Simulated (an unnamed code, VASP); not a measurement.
## Cross-check of SiC between VASP and the unnamed code

Wanted: the spread between two codes on one cell, functional and k mesh. The cell is generated by rule, not measured, and may not be a known phase. The cell is taken from a series of VASP runs on this material, whose earlier steps may have relaxed, scaled or displaced it; both programs get it as it stands. Valence electrons are named where the data sets of a main pair hold unlike numbers.

Program: the unnamed code. Level of theory: plane waves, with VASP 6.6.1 beside it; LDA. Results are calculated unless marked as measured.

## (1) The starting structure

Symmetry: R3m, No. 160, trigonal system. Conventional cell: a = 3.077 Å, b = 3.077 Å, c = 7.493 Å, α = 90.00°, β = 90.00°, γ = 120.00°. Nearest to Si lie 4 C at 1.88 Å. Nearest to C lie 4 Si at 1.88 Å. Farther neighbours are not listed.

## (2) the unnamed code: single point, LDA

The unnamed code runs on its default PAW (the set named soft_2) files.

With cell and atoms fixed, the geometry can't cause a difference; cores, projectors, grids and the points listed under the comparison can.

File input.yaml:

```yaml
crystal:
  lattice:
    - [-0.008704609, 2.167362015, 2.167362015]
    - [2.167362015, -0.008704609, 2.167362015]
    - [2.167362015, 2.167362015, -0.008704609]
  atoms:
    - { symbol: Si, position: [0.9997965375, 0.9997965375, 0.9997965375] }
    - { symbol: C, position: [0.2502034625, 0.2502034625, 0.2502034625] }
hamiltonian:
  xc: lda
  pseudopotentials: { kind: paw }
kpoints:
  mp_grid: { grid: [9, 9, 9] }
scf:
  occupations: { method: gaussian, width: 0.02 }
  n_extra_bands: 4
output:
  forces: true
  stress: true
  eigenvalues: true
  write_density: true
  write_potential: true
  elf: true
  volumetric_format: npy
```

Run with:

```
$ dft run input.yaml --threads 2 --pin off --max-ram 4608MiB --backend cpu --events-out ev --progress --plain --runs-dir out
```

Numbers of over 12 decimals in the logs are rounded to 6 here.

The log of the run:

```text
scf.n_extra_bands = 4 over 4 filled bands (N_el = 8.0): the run solves 8 bands
Engine: dft, aarch64-unknown-linux-gnu
Pseudopotentials: kind: paw
Pseudopotential: Si, paw, valence charge 4, recommended cutoff 420 eV (normal), Si.paw
Pseudopotential: C, paw, valence charge 4, recommended cutoff 420 eV (normal), C.paw
Functional definition: SPW92
  exchange = slater_x
  correlation = pw_c
Crystal: 2 atoms, lattice volume = 20.485 Å³
Basis set: ecut = 420 eV, 411 PW (Γ)
Bands: 8, of which v1, the nominal top of the filled ones, is band 4 counted from 1 (3 counted from 0)
Symmetry: 6 space group operations
Space group: R3m (ITA 160), of the structure as read, at distance tolerance 2.7e-5 Å
k-points: 85 of 729 (time reversal used)
Non-local potential: Si, projectors of the file, l = 0: 2, l = 1: 2, l = 2: 2
Non-local potential: C, projectors of the file, l = 0: 2, l = 1: 2, l = 2: 1
PAW form: soft (Blöchl's): semilocal exchange-correlation on the pseudo side does not see the compensation charge
PAW frozen core: Si, regenerated for the run's functional, and the local potential with it (the file was generated under x = pbe(κ = 0.804, μ = 0.219515), c = pbe(β = 0.066725))
PAW frozen core: C, regenerated for the run's functional, and the local potential with it (the file was generated under x = pbe(κ = 0.804, μ = 0.219515), c = pbe(β = 0.066725))
PAW one-centre angular grid: Si, 110 points (default); XC on 64 Gauss nodes
PAW one-centre angular grid: C, 110 points (default); XC on 64 Gauss nodes
Initial density: superposition of atomic densities (neutral atoms: chi_scale 0, normalization atom), corrected by the library's trained network
Initial wavefunctions: pseudopotential atomic-orbital guess
Functional: x = slater, c = lda
SCF iter   1: F=—  HF=-852.201679 eV  |F-HF|=—  |Δ(HF+E_count)|=         —  Δρ=7.60e-3  dr2=1.21e-2  ethr=1.77e-3  ⟨swp⟩=6.1  Hψ=5796  notcnv=0
preconditioner: auto → none  [insulator: Δε(μ)=1.339 eV  Ē_g=13.976 eV  σ=0.020 eV  W_gap=1.00  n_scr=0 (ndim 8)  ℏωp=23.2 eV  f_vac=0.000  D(μ)=0.00/eV (n_scr^D=0)  ε∞_Penn≈3.8]
SCF iter   2: F=—  HF=-852.198447 eV  |F-HF|=—  |Δ(HF+E_count)|=   3.23e-3  Δρ=3.50e-3  dr2=1.22e-3  ethr=1.51e-4  ⟨swp⟩=2.3  Hψ=1757  notcnv=0
SCF iter   3: F=—  HF=-852.198122 eV  |F-HF|=—  |Δ(HF+E_count)|=   3.25e-4  Δρ=1.46e-3  dr2=1.73e-4  ethr=1.52e-5  ⟨swp⟩=2.6  Hψ=1268  notcnv=0
SCF iter   4: F=—  HF=-852.198080 eV  |F-HF|=—  |Δ(HF+E_count)|=   4.21e-5  Δρ=2.67e-4  dr2=6.18e-6  ethr=2.16e-6  ⟨swp⟩=1.0  Hψ=680  notcnv=0
SCF iter   5: F=—  HF=-852.198079 eV  |F-HF|=—  |Δ(HF+E_count)|=   9.70e-7  Δρ=1.58e-5  dr2=2.23e-8  ethr=7.72e-8  ⟨swp⟩=1.6  Hψ=827  notcnv=0
SCF iter   6: F=-852.198079 eV  HF=-852.198079 eV  |F-HF|=8.04e-11  |Δ(HF+E_count)|=   6.56e-9  Δρ=1.54e-6  dr2=1.61e-10  ethr=2.79e-10  ⟨swp⟩=5.2  Hψ=3297  notcnv=0
SCF 1 converged in 6 iterations: F = -852.198079 eV  dr2 = 1.61e-10
  greatest PAW one-centre occupation: 0.638 electrons in one spin orbital (limit 2), on the C atom at site 1 (counted from 0), in its partial waves of l = 0
SCF converged after 6 iterations
Free energy (F): -852.198079 eV
Harris-Foulkes:  -852.198079 eV  (|F-HF|=8.04e-11)
Internal energy: -852.198079 eV  (E = F + TS)
E sigma→0 (E₀):  -852.198079 eV
Fermi energy:    10.116734 eV
--- Per-component energies (eV) ---
  E_band       = 27.851371
  E_kinetic    = 136.250867
  E_local      = -105.657735  (includes V_loc(G=0)·N_el)
  E_nonlocal   = 54.045388
  E_hartree    = 31.676311
  E_xc         = -104.888367
  E_vxc        = -109.599744  (∫ρ·V_xc dr)
  E_paw        = -578.031602  (= ΣΔE_a)
  E_vpaw       = -10.539992  (= ΣTr[D̂ρ^β])
  E_aug_tail   = 0.000015  (compensation charges beyond the density's cutoff)
  E_ewald      = -285.740120
  E_core_change = 0.147163  (= ΣΔE_core)
  E_smearing   = -0.000000  (= −TS)
  E_closure    = 0.000000  (closes the sum)
  Σ components = -852.198079   (vs F -852.198079, Δ=0.00e0)
--- Forces (eV/Å), atoms counted from 1 ---
  atom   1  Si     0.00078247     0.00078247     0.00078247
  atom   2  C     -0.00078273    -0.00078273    -0.00078273
  max |Σ_I F_I| component: 2.61e-7 eV/Å
--- Stress (GPa, compression-positive) ---
       -2.244390       0.989622       0.989622
        0.989622      -2.244390       0.989622
        0.989622       0.989622      -2.244390
  P = ⅓ Tr σ = -2.2444 GPa (-22.444 kbar)
--- Band table (eV; the first three rows and the last of 85) ---
  k-point 0: bands = ["-6.0269", "9.3511", "9.3511", "9.4105", "15.7439", "16.5964", "16.5964", "16.7375"]
  k-point 1: bands = ["-5.7838", "8.1507", "9.1908", "9.2405", "15.9573", "16.8886", "16.9715", "17.0525"]
  k-point 2: bands = ["-5.0676", "5.7153", "8.8423", "8.8841", "15.5373", "17.2292", "17.3095", "18.3991"]
  k-point 84: bands = ["-2.1833", "1.0251", "7.2329", "8.0442", "14.9127", "16.3104", "17.1153", "20.1822"]
```

Wall time 2.4 s (2 threads of Arm Neoverse N1, shared host); peak memory 0.28 GiB; 4.1 s of CPU time.

The column dr2 measures how far the density is from self-consistency, as an energy; F and HF (Harris–Foulkes) agree once it is small.

The run ends at a pressure of -2.24 GPa, with forces up to 0.0014 eV/Å.

## (3) VASP: single point, LDA

The same cell, functional (in two slightly different forms), mesh and smearing now go to VASP, with its own data sets.

Lines of VASP's logs that name or quote its potential files are left out.

File INCAR:

```
SYSTEM = SiC
PREC = Accurate
ENCUT = 600
EDIFF = 1E-06
NELM = 100
ISMEAR = 0
SIGMA = 0.02
LREAL = .FALSE.
ALGO = Normal
GGA = CA
NBANDS = 9
LWAVE = .FALSE.
LCHARG = .FALSE.
KPAR = 4
```

File POSCAR:

```
SiC
1.0
   -0.0087046090      2.1673620150      2.1673620150
    2.1673620150     -0.0087046090      2.1673620150
    2.1673620150      2.1673620150     -0.0087046090
Si C
1 1
Direct
    0.9997965375      0.9997965375      0.9997965375
    0.2502034625      0.2502034625      0.2502034625
```

File KPOINTS:

```
Automatic mesh
0
Gamma
9 9 9
0 0 0
```

File KPOINTS_OPT:

```
Line mode
6
Line-mode
Reciprocal
  0.00000000   0.00000000   0.00000000
  0.01987550   0.01987550   0.01987550

  0.00000000   0.00000000   0.00000000
 -0.01224468   0.01224468   0.00000000

  0.31000000   0.31000000   0.00000000
  0.50000000   0.50000000   0.00000000

  0.00000000   0.31000000   0.31000000
  0.00000000   0.50000000   0.50000000

  0.45000000   0.45000000   0.45000000
  0.50000000   0.50000000   0.50000000

  0.45000000   0.00000000   0.00000000
  0.50000000   0.00000000   0.00000000

  0.42500000   0.42500000   0.00000000
  0.42493073   0.44224732   0.01724732

  0.50000000   0.50000000   0.50000000
  0.48775532   0.51224468   0.50000000
```

The projector-augmented-wave data sets are Si and C (LDA family, release 64).

Run with:

```
$ mpirun -np 4 vasp_std
```

The log of the run:

```text
[banner, memory and clock lines left out]
running    4 mpi-ranks, on    1 nodes
 distrk:  each k-point on    1 cores,    4 groups
 distr:  one band on    1 cores,    1 groups

 POSCAR found type information on POSCAR SiC
 POSCAR found :  2 types and       2 ions
 LDA part: xc-table for (Slater(with rela. corr.)+CA(PZ))
 , standard interpolation
 POSCAR, INCAR and KPOINTS ok, starting setup
 FFT: planning ... GRIDC
 FFT: planning ... GRID_SOFT
 FFT: planning ... GRID
 WAVECAR not read
 entering main loop
       N       E                     dE             d eps       ncg     rms          rms(c)
DAV:   1     0.325004937578E+01    0.32500E+01   -0.43491E+03  1602   0.843E+02
DAV:   2    -0.181055532970E+02   -0.21356E+02   -0.20092E+02  2171   0.115E+02
DAV:   3    -0.187044382078E+02   -0.59888E+00   -0.59771E+00  1719   0.185E+01
DAV:   4    -0.187072143881E+02   -0.27762E-02   -0.27759E-02  1964   0.153E+00
DAV:   5    -0.187072245394E+02   -0.10151E-04   -0.10151E-04  1749   0.744E-02    0.916E+00
DAV:   6    -0.167369757480E+02    0.19702E+01   -0.77878E+00  1568   0.146E+01    0.404E+00
DAV:   7    -0.166635391053E+02    0.73437E-01   -0.37294E-01  1941   0.416E+00    0.179E+00
DAV:   8    -0.166430010245E+02    0.20538E-01   -0.26383E-02  1600   0.117E+00    0.183E-01
DAV:   9    -0.166426736429E+02    0.32738E-03   -0.15047E-03  2158   0.255E-01    0.937E-02
DAV:  10    -0.166426852688E+02   -0.11626E-04   -0.99165E-05  1603   0.720E-02    0.291E-02
DAV:  11    -0.166426855292E+02   -0.26037E-06   -0.40736E-06  1941   0.136E-02
   1 F= -.16642686E+02 E0= -.16642686E+02  d E =-.273556E-19
 Start KPOINTS_OPT (optional k-point list driver)
k-point batch [1-48\48]
       N       E                     dE             ncg
DAV:   1     0.255256499961E+04   -0.10998E+05      888
DAV:   2     0.141142975098E+04   -0.11411E+04     1278
DAV:   3     0.138884173460E+04   -0.22588E+02      987
DAV:   4     0.138875057458E+04   -0.91160E-01     1110
DAV:   5     0.138875022294E+04   -0.35164E-03     1010
DAV:   6     0.138875022004E+04   -0.29038E-05     1161
DAV:   7     0.138875022003E+04   -0.10102E-07      825
```

Parts of OUTCAR (step 3):

```text
ion  position               nearest neighbor table
   1  1.000  1.000  1.000-   2 1.88   2 1.88   2 1.88   2 1.88
   2  0.250  0.250  0.250-   1 1.88   1 1.88   1 1.88   1 1.88

  LATTYP: Found a trigonal (rhomboedric) cell.
 ALAT       =     3.0651251163
 COS(alpha) =     0.4959797770

 Subroutine GETGRP returns: Found  6 space group operations
 (whereof  6 operations were pure point group operations)

The static configuration has the point symmetry C_3v.

 Found     85 irreducible k-points:

   k-points           NKPTS =     85   k-points in BZ     NKDIM =     85   number of bands    NBANDS=      9

   dimension x,y,z NGX =    24 NGY =   24 NGZ =   24
   dimension x,y,z NGXF=    48 NGYF=   48 NGZF=   48

   ENCUT  =  600.0 eV  44.10 Ry    6.64 a.u.   6.12  6.12  6.12*2*pi/ulx,y,z

   NELECT =       8.0000    total number of electrons

 k-points in reciprocal lattice and weights: Automatic mesh
   0.00000000  0.00000000  0.00000000       0.001
   0.11111111  0.00000000  0.00000000       0.008
   0.22222222  0.00000000  0.00000000       0.008
   0.33333333  0.00000000  0.00000000       0.008
   0.44444444  0.00000000  0.00000000       0.008
   0.11111111  0.11111111  0.00000000       0.008
   0.22222222  0.11111111  0.00000000       0.016
   0.33333333  0.11111111  0.00000000       0.016
   0.44444444  0.11111111  0.00000000       0.016
[...]
0.44444444  0.44444444  0.44444444       0.003
  -0.44444444  0.44444444  0.44444444       0.008

 average (electrostatic) potential at core
       1 -81.7946       2 -48.8904

 E-fermi :   8.3325

 k-point     1 :       0.0000    0.0000    0.0000
  band No.  band energies     occupation
      1      -7.2186      2.00000
      2       8.1560      2.00000
      3       8.1560      2.00000
      4       8.2159      2.00000
      5      14.5731      0.00000
      6      15.3948      0.00000
      7      15.3948      0.00000
      8      15.5362      0.00000
      9      22.6946      0.00000

 k-point     2 :       0.1111    0.0000    0.0000
  band No.  band energies     occupation
      1      -6.9756      2.00000
      2       6.9555      2.00000
      3       7.9953      2.00000
      4       8.0455      2.00000
      5      14.7744      0.00000
      6      15.6874      0.00000
      7      15.7734      0.00000
      8      15.8600      0.00000
      9      21.5997      0.00000

 k-point     3 :       0.2222    0.0000    0.0000
  band No.  band energies     occupation
      1      -6.2594      2.00000
      2       4.5207      2.00000
      3       7.6471      2.00000
      4       7.6893      2.00000
      5      14.3499      0.00000
      6      16.0280      0.00000
      7      16.1078      0.00000
      8      17.2145      0.00000
      9      21.0719      0.00000

  Total       -0.2543967     -0.2543967     -0.2543967      0.1270634      0.1270634      0.1270634
  in kB      -19.8970730    -19.8970730    -19.8970730      9.9379829      9.9379829      9.9379829
  external PRESSURE =     -19.8970730 kB  Pullay stress =       0.0000000 kB

  energy-cutoff  :      600.00
  volume of cell :       20.48
      direct lattice vectors                 reciprocal lattice vectors
    -0.008704609  2.167362015  2.167362015    -0.229310040  0.230234714  0.230234714
     2.167362015 -0.008704609  2.167362015     0.230234714 -0.229310040  0.230234714
     2.167362015  2.167362015 -0.008704609     0.230234714  0.230234714 -0.229310040

 POSITION                                       TOTAL-FORCE (eV/Angst)
 -----------------------------------------------------------------------------------
      4.32514      4.32514      4.32514         0.000601      0.000601      0.000601
      1.08239      1.08239      1.08239        -0.000601     -0.000601     -0.000601
 -----------------------------------------------------------------------------------
    total drift:                               -0.000078     -0.000078     -0.000078

  FREE ENERGIE OF THE ION-ELECTRON SYSTEM (eV)
  ---------------------------------------------------
  free  energy   TOTEN  =       -16.6426855292 eV

  energy  without entropy=      -16.6426855292  energy(sigma->0) =      -16.64268553

[... 3 further parts left out ...]
```

The run ends at a pressure of -1.99 GPa, with forces up to 0.0010 eV/Å.

## (4) Side by side

Known differences besides the potentials themselves: the two LDA forms differ slightly; the cutoff is 420 eV in the unnamed code and 600 eV in VASP; VASP's log shows a relativistic correction to its local exchange, the unnamed code's none. Total energies have different zeros and are not compared.

Both answers:

| quantity | unnamed code | VASP | difference |
| --- | --- | --- | --- |
| pressure (GPa) | -2.24 | -1.99 | -0.25 |
| pressure without the unnamed code's Pulay correction (GPa) | -2.64 | -1.99 | -0.65 |
| gap as sampled (VASP's with further points off the mesh) (eV) | 1.413 | 1.255 | +0.158 |

The unnamed code's pressure holds a Pulay correction of 0.40 GPa; VASP's holds none.

## (5) What the set-up changes

Further runs change the set-up of one program: the unnamed code's method, potentials or start, or VASP's data sets, cutoff or form of LDA. The table gives the unnamed code less VASP for each quantity, since a change that brings one quantity closer may part another.

| run | r.m.s. force difference (meV/Å) | pressure (GPa) | gap as sampled (VASP's with further points off the mesh) (eV) | pressure without the unnamed code's Pulay correction (GPa) |
| --- | --- | --- | --- | --- |
| as above | 0.18 | -0.25 | 0.16 | -0.65 |
| cores kept as stored | 0.32 | 0.30 | 0.15 | -0.088 |
| unnamed code's all-electron LAPW method | 0.19 | -0.27 | 0.16 |  |
| unnamed code's larger PAW set (cutoff 800 eV) | 0.21 | -0.27 | 0.16 |  |
| norm-conserving potentials (cutoff 1116 eV) | 0.58 | -0.73 | 0.17 | -0.81 |

Wall times of the further runs, in the table's order: the unnamed code 1.7 s, the unnamed code 17 s, the unnamed code 4.7 s and the unnamed code 5.9 s, on 2 threads of Arm Neoverse N1, shared host.

## (6) Results

```yaml
difference_in_gap_as_sampled_vasp_s_with_further_points_off_the_mesh_single_point_lda: 0.16 eV
```

What this shows: The difference in gap as sampled (VASP's with further points off the mesh) is 0.16 eV (single point, LDA), beyond the 0.08 eV picked in this series as the mark of a large difference. Single point, LDA, cores kept as stored: r.m.s. force difference goes from 0.18 to 0.32 meV/Å; the difference in pressure goes from -0.25 to 0.30 GPa; the difference in pressure without the unnamed code's Pulay correction goes from -0.65 to -0.088 GPa. Single point, LDA, norm-conserving potentials (cutoff 1116 eV): r.m.s. force difference goes from 0.18 to 0.58 meV/Å; the difference in pressure goes from -0.25 to -0.73 GPa. 1 further pair of this series is not shown here. How closely two codes agree says nothing of how well the functional describes the real material.

## Correction: two gaps read on unlike k points

Besides its 9×9×9 mesh, VASP's single point in step 3 was given 48 more k points in KPOINTS_OPT, and its gap of 1.255 eV was read over all of them. It found its conduction bottom at (0.5, 0.5, 0), off the mesh. The unnamed code's gap is read on the mesh alone, so a comparison of the two mixes the programs' difference with one of sampling.

Below, "first run" is VASP's single point in step 3. The rerun leaves KPOINTS_OPT out, so that both programs see the same points.

Started by `mpirun -np 4 vasp_std`, the last run ends with:

```text
DAV:   9    -0.166426736429E+02    0.32738E-03   -0.15047E-03  2158   0.255E-01    0.937E-02
DAV:  10    -0.166426852688E+02   -0.11626E-04   -0.99165E-05  1603   0.720E-02    0.291E-02
DAV:  11    -0.166426855292E+02   -0.26039E-06   -0.40736E-06  1941   0.136E-02
   1 F= -.16642686E+02 E0= -.16642686E+02  d E =-.273556E-19
```

The runs side by side:

| run | k mesh | extra k points | gap (eV) |
| --- | --- | --- | --- |
| first run | 9×9×9 | 48 | 1.255 |
| the same again | 9×9×9 | 48 | 1.255 |
| rerun | 9×9×9 | 0 | 1.401 |

The first run was on 4 MPI ranks of AMD EPYC 9R45 (Zen 5), shared host. The later ones used another build of VASP 6.6.1, on AMD EPYC (Zen 4 and Zen 5) in virtual machines on shared hosts, so their times compare only roughly.

On the mesh alone VASP's gap is 1.401 eV. The first run's 1.255 eV is the better estimate of the gap itself, since it saw more of the zone, but only the rerun's can be set beside the unnamed code's (differences are the unnamed code less VASP):

| gap (eV) | unnamed code | VASP, first | VASP, rerun | difference, first | difference, rerun |
| --- | --- | --- | --- | --- | --- |
| LDA single point (step 3), the unnamed code on PAW | 1.413 | 1.255 | 1.401 | +0.158 | +0.012 |

For this pair, the last column replaces the difference in the gap given above, and any verdict drawn from it. Differences of the unnamed code's other runs from the same VASP gap shift by the same amount.

[Lines on the potential files, build, host, timing and source positions are cut from VASP's logs without a mark.]

[Logs are printed without paths, hosts, clocks, repeated set-up lines and the standing remarks that a program may print on its own settings, such as how far it seeks lower states.]

[Hosts, paths, dates, database ids (printed as entryN), source tags and the programs' standing remarks are cut or masked in the printed files.]

[VASP runs that did not converge can be left out without a line of their own.]
